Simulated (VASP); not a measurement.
# BaTiO3 (Pm-3m) in VASP: a series of runs, part 2 of 2

VASP 6.6.1.

### Step 4. Band structure, r2SCAN

INCAR reads:

```
ALGO = Normal ; EDIFF = 1E-6
ENCUT = 520 ; ISIF = 2
ISMEAR = 0 ; KPAR = 2
LASPH = True ; LCHARG = False
LMAXMIX = 4 ; LMIXTAU = True
LREAL = False ; LWAVE = False
METAGGA = R2SCAN ; NBANDS = 28
NELM = 80 ; PREC = Accurate
SIGMA = 0.02
```

KPOINTS reads:

```
k-points
0
Gamma
  8 8 8
```

POSCAR reads:

```
BaTiO3
1.0
    4.0060000000      0.0000000000      0.0000000000
    0.0000000000      4.0060000000      0.0000000000
    0.0000000000      0.0000000000      4.0060000000
Ba Ti O
1 1 3
Direct
    0.5000000000      0.5000000000      0.5000000000
    0.0000000000      0.0000000000      0.0000000000
    0.0000000000      0.0000000000      0.5000000000
    0.0000000000      0.5000000000      0.0000000000
    0.5000000000      0.0000000000      0.0000000000
```

KPOINTS_OPT reads:

```
path GXMGRX,MR
20
line-mode
reciprocal
 0.0000000000  0.0000000000  0.0000000000  G
 0.0000000000  0.5000000000  0.0000000000  X

 0.0000000000  0.5000000000  0.0000000000  X
 0.5000000000  0.5000000000  0.0000000000  M

 0.5000000000  0.5000000000  0.0000000000  M
 0.0000000000  0.0000000000  0.0000000000  G

 0.0000000000  0.0000000000  0.0000000000  G
 0.5000000000  0.5000000000  0.5000000000  R

 0.5000000000  0.5000000000  0.5000000000  R
 0.0000000000  0.5000000000  0.0000000000  X

 0.5000000000  0.5000000000  0.0000000000  M
 0.5000000000  0.5000000000  0.5000000000  R
```

Run with:

```
$ cat potpaw_PBE.64/Ba_sv/POTCAR potpaw_PBE.64/Ti_sv/POTCAR potpaw_PBE.64/O/POTCAR > POTCAR
$ mpirun -np 2 vasp_std > vasp.out
```

It took 3.1 min on 2 MPI ranks of Intel Xeon Platinum 8559C (Emerald Rapids), shared host; peak memory 0.23 GiB.

Results (log left out):

| Property | Result |
| --- | --- |
| Free energy | -74.2354 eV |
| Pressure | 0.3 GPa |
| Band gap on the k mesh | 2.13 eV, indirect (least direct gap 2.29 eV) |
| Band gap along the path | 2.13 eV, indirect (least direct gap 2.29 eV) |

Levels at the corners of the path, in eV from the valence-band top:
```
point  band 18  band 19  band 20  band 21  band 22  band 23
    Γ    -0.16    -0.16    -0.16     2.13     2.13     2.13
    X    -1.82    -0.75    -0.75     2.28     3.84     3.84
    X    -1.82    -0.75    -0.75     2.28     3.84     3.84
    M    -0.89    -0.89    -0.09     3.84     3.84     4.28
    M    -0.89    -0.89    -0.09     3.84     3.84     4.28
    Γ    -0.16    -0.16    -0.16     2.13     2.13     2.13
    Γ    -0.16    -0.16    -0.16     2.13     2.13     2.13
    R     0.00     0.00     0.00     4.52     4.52     4.52
    R     0.00     0.00     0.00     4.52     4.52     4.52
    X    -1.82    -0.75    -0.75     2.28     3.84     3.84
    M    -0.89    -0.89    -0.09     3.84     3.84     4.28
    R     0.00     0.00     0.00     4.52     4.52     4.52
```

Caveat: the PAW data sets were made with another functional, which shifts forces and pressure a little; spin-orbit coupling is left out, which moves the levels of the heavy elements. r2SCAN opens gaps a little over a GGA but as a rule still falls short of measured ones.

### Step 5. G0W0 quasiparticle levels, PBE

POSCAR is that of step 4.

INCAR.step1 reads:

```
PREC = Accurate ; ENCUT = 500
EDIFF = 1E-8 ; ISMEAR = 0
SIGMA = 0.01 ; LREAL = False
LASPH = True ; NELM = 100
ALGO = Normal ; LWAVE = True
LCHARG = False ; GGA = PE
KPAR = 4
```

INCAR.step2 reads:

```
PREC = Accurate ; ENCUT = 500
EDIFF = 1E-8 ; ISMEAR = 0
SIGMA = 0.01 ; LREAL = False
LASPH = True ; NELM = 1
ALGO = Exact ; LWAVE = True
LCHARG = False ; GGA = PE
NBANDS = 288 ; LOPTICS = True
ISTART = 1 ; KPAR = 4
```

INCAR.step3 reads:

```
PREC = Accurate ; ENCUT = 500
EDIFF = 1E-8 ; ISMEAR = 0
SIGMA = 0.01 ; LREAL = False
LASPH = True ; ALGO = EVGW0
LWAVE = False ; LCHARG = False
GGA = PE ; NELMGW = 1
NBANDS = 288 ; ENCUTGW = 150
NOMEGA = 50 ; PRECFOCK = Fast
ISTART = 1 ; NBANDSGW = 28
KPAR = 4
```

KPOINTS reads:

```
regular mesh
0
Gamma
  4 4 4
```

Potentials or basis: VASP PAW PBE potentials, release 64 (Ba_sv_GW, Ti_sv_GW, O_GW).

Run with:

```
$ cat potpaw_PBE.64/Ba_sv_GW/POTCAR potpaw_PBE.64/Ti_sv_GW/POTCAR potpaw_PBE.64/O_GW/POTCAR > POTCAR
$ cp INCAR.step1 INCAR
$ mpirun -np 4 vasp_std > vasp.out
$ cp INCAR.step2 INCAR
$ mpirun -np 4 vasp_std > vasp.out
$ cp INCAR.step3 INCAR
$ mpirun -np 4 vasp_std > vasp.out
```

OUTCAR:

```text
PREC = Accurate
   ENCUT = 500
   EDIFF = 1E-8
   ISMEAR = 0
   LREAL = False
   LASPH = True
   GGA = PE
   NELMGW = 1
   ENCUTGW = 150
   PRECFOCK = Fast
   ISTART = 1

 ion  position               nearest neighbor table
   1  0.500  0.500  0.500-
   2  0.000  0.000  0.000-   3 2.00   4 2.00   5 2.00   3 2.00   4 2.00   5 2.00
   3  0.000  0.000  0.500-   2 2.00   2 2.00
   4  0.000  0.500  0.000-   2 2.00   2 2.00
   5  0.500  0.000  0.000-   2 2.00   2 2.00

  LATTYP: Found a simple cubic cell.
 ALAT       =     4.0060000000

  Lattice vectors:

 A1 = (   4.0060000000,   0.0000000000,   0.0000000000)
[... 155 lines left out ...]
   ENCUTFOCK=  -1.0 apply spherical cutoff to Coloumb kernel
   IVDW    =     0    specifies the selected vdW correction
   LEPSILON=     F    determine dielectric tensor
   LRPA    =     F    only Hartree local field effects (RPA)
   LRPAFORCE           =     F    calculate RPA forces
   ENCUTGW             = 150.0    cutoff for response function in eV
   ENCUTGWSOFT         = 120.0    soft cutoff for Coulomb kernel in GW response function in eV
   ENCUTLF             =  -1.0    cutoff for local field effects
   NELMGW              =     1    number of iterations in solving QP/BSE equation
   NELMHF              =     1    number of iterations in the inner HF iteration
   NKREDLFX            =     1    NKREDLFY  =   1   NKREDLFZ  =   1
 non-spin polarized calculation
 Gauss-broadening in eV      SIGMA  =   0.01
  energy-cutoff  :      500.00
  volume of cell :       64.29
 maximum number of plane-waves:      1654
 NGX is ok and might be reduce to    30
  NGX = 16; NGY = 16; NGZ = 16
   NGX = 15   NGY = 15   NGZ = 15
 maximum number of plane-waves:       280

 QP shifts <psi_nk| G(iteration)W_0 |psi_nk>: iteration 1
 for sc-GW calculations column KS-energies equals QP-energies in previous step
 and V_xc(KS)=  KS-energies - (<T + V_ion + V_H > + <T+V_H+V_ion>^1  + <V_x>^1)

 k-point   1 :       0.0000    0.0000    0.0000
  band No.  KS-energies  QP-energies   sigma(KS)   V_xc(KS)     V^pw_x(r,r')   Z            occupation Imag(sigma)

      1     -51.2124     -52.1095     -26.5136     -24.9650     -41.6679       0.5793       2.0000       1.8158
      2     -27.4281     -28.1963     -25.3299     -24.1270     -34.5953       0.6386       2.0000       1.0669
      3     -27.4281     -28.1963     -25.3299     -24.1270     -34.5953       0.6386       2.0000       1.0669
      4     -27.4281     -28.1963     -25.3299     -24.1270     -34.5953       0.6386       2.0000       1.0669
      5     -19.2653     -20.4592     -16.8415     -15.1293     -24.5577       0.6972       2.0000       1.6811
      6     -11.4673     -12.6893     -21.0690     -19.2035     -30.6029       0.6551       2.0000       1.4938
[... 308 lines left out ...]
     27      13.0597      14.5179     -21.3373     -23.4963     -14.1885       0.6754       0.0000      -0.8253
     28      13.0597      14.5179     -21.3373     -23.4963     -14.1885       0.6754       0.0000      -0.8253
```

OUTCAR.step1:

```text
PREC = Accurate
   ENCUT = 500
   EDIFF = 1E-8
   ISMEAR = 0
   LREAL = False
[... 486 lines left out ...]
      0.00000      0.00000      0.00000         0.000000      0.000000      0.000000
      0.00000      0.00000      2.00300         0.000000      0.000000      0.000000
      0.00000      2.00300      0.00000         0.000000      0.000000      0.000000
      2.00300      0.00000      0.00000         0.000000      0.000000      0.000000
 -----------------------------------------------------------------------------------
    total drift:                                0.000000     -0.000000      0.000000

  FREE ENERGIE OF THE ION-ELECTRON SYSTEM (eV)
  ---------------------------------------------------
  free  energy   TOTEN  =       -43.8062010584 eV

  energy  without entropy=      -43.8062010584  energy(sigma->0) =      -43.80620106
```

Run time: 5 min. Hardware: 4 MPI ranks of Intel Xeon 6975P-C (Granite Rapids), shared host; peak memory 0.85 GiB.

Results:

```
Band gap on the k mesh, mean-field level : 1.78 eV, indirect (least direct gap 1.90 eV)
Quasiparticle gap                        : 3.37 eV
Least direct quasiparticle gap           : 3.49 eV
```

Caveat: the cutoff is under 1.25 times the usual one of these potentials, so pressure, stress and relaxed cells hold a basis-set (Pulay) error; screening cutoff and mesh are small and nothing is extrapolated, so the quasiparticle values aren't converged; spin-orbit coupling is left out, which moves the levels of the heavy elements.

### Step 6. The reference run

An earlier run on the cell as given: functional PBEsol; potentials or basis VASP PAW PBE potentials, release 64 (Ba_sv, Ti_sv, O); cutoff 520 eV; k mesh 7 × 7 × 7; occupations fermi-dirac, width 0.05 eV; no spin polarisation.

- Pressure: -2.8 GPa
- Band gap on the k mesh: 1.76 eV, indirect (least direct gap 1.84 eV)

### Step 7. Summary

| task | level | potentials or basis | k mesh | cutoff (eV) | smearing | ladder | GW scheme | GW iterations | cutoff of the response function | frequency points | gap on the mesh (eV) | pressure (GPa) |
| --- | --- | --- | --- | --- | --- | --- | --- | --- | --- | --- | --- | --- |
| band structure | LDA | VASP PAW LDA potentials, release 64 (Ba_sv, Ti_sv, O) | 8 × 8 × 8 | 520 | gaussian 0.02 eV | gaps | - | - | - | - | 1.65 | -7.3 |
| band structure | PBE | VASP PAW PBE potentials, release 64 (Ba_sv, Ti_sv, O) | 8 × 8 × 8 | 520 | gaussian 0.02 eV | gaps | - | - | - | - | 1.74 | 3.4 |
| band structure | r2SCAN | VASP PAW PBE potentials, release 64 (Ba_sv, Ti_sv, O) | 8 × 8 × 8 | 520 | gaussian 0.02 eV | gaps | - | - | - | - | 2.13 | 0.3 |
| G0W0 quasiparticle levels | PBE | VASP PAW PBE potentials, release 64 (Ba_sv_GW, Ti_sv_GW, O_GW) | 4 × 4 × 4 | 500 | gaussian 0.01 eV | free | G0W0 | 1 | 150 | 50 | - | - |
| single point | PBEsol | VASP PAW PBE potentials, release 64 (Ba_sv, Ti_sv, O) | 7 × 7 × 7 | 520 | fermi-dirac 0.05 eV | free | - | - | - | - | 1.76 | -2.8 |

Alike in all rows: no spin polarisation; cell as given.

Caveats: spin-orbit coupling is left out, which moves the levels of the heavy elements; the PAW data sets were made with another functional, which shifts forces and pressure a little (some runs); the cutoff is under 1.25 times the usual one of these potentials, so pressure, stress and relaxed cells hold a basis-set (Pulay) error (some runs); screening cutoff and mesh are small and nothing is extrapolated, so the quasiparticle values aren't converged (some runs); an odd mesh through Γ misses points on the zone boundary, where band edges often lie (some runs).

Absolute energies hang on the potentials; compare differences alone.

Checking the settings:

There is a warning in the output of one of the VASP runs behind these results (BaTiO3, GW on PBE, 4×4×4 mesh):

```
Automatic setting of frequency mesh for GW failed. Frequency mesh
properly not suitable for determining QP energies. Consider
increasing number of kpoints.
```

The frequency grid, with NOMEGA = 50 and OMEGAMAX left to VASP, is too coarse for a Kohn–Sham gap of 1.78 eV. The warning speaks of k-points, but it appears when OMEGAMAX/NOMEGA is more than about half the Kohn–Sham gap, and a denser frequency grid ends it on the same k mesh.

The run was repeated with these lines in the INCAR, and nothing else changed:

```
NOMEGA = 96
OMEGAMAX = 30
```

The warning no longer appears. A third run, with NOMEGA = 192, tests whether that is enough.

|  | first run | second run | third run |
| --- | --- | --- | --- |
| quasiparticle gap (eV) | 3.37 | 3.15 | 3.08 |
| least direct quasiparticle gap (eV) | 3.49 | 3.27 | 3.20 |

The coarse grid made the gap 0.22 eV wider than the second run's. Refining further moves it by only 0.07 eV, so about 3.08 eV is the value to keep from these settings. The k mesh, the bands and the response cutoff are unchanged, so this says nothing about their convergence.

All runs used VASP 6.6.1, the later ones in a build with local bug fixes that don't change this comparison. The second took 21 min on one core of an Intel Xeon 6975P-C, on a shared host.
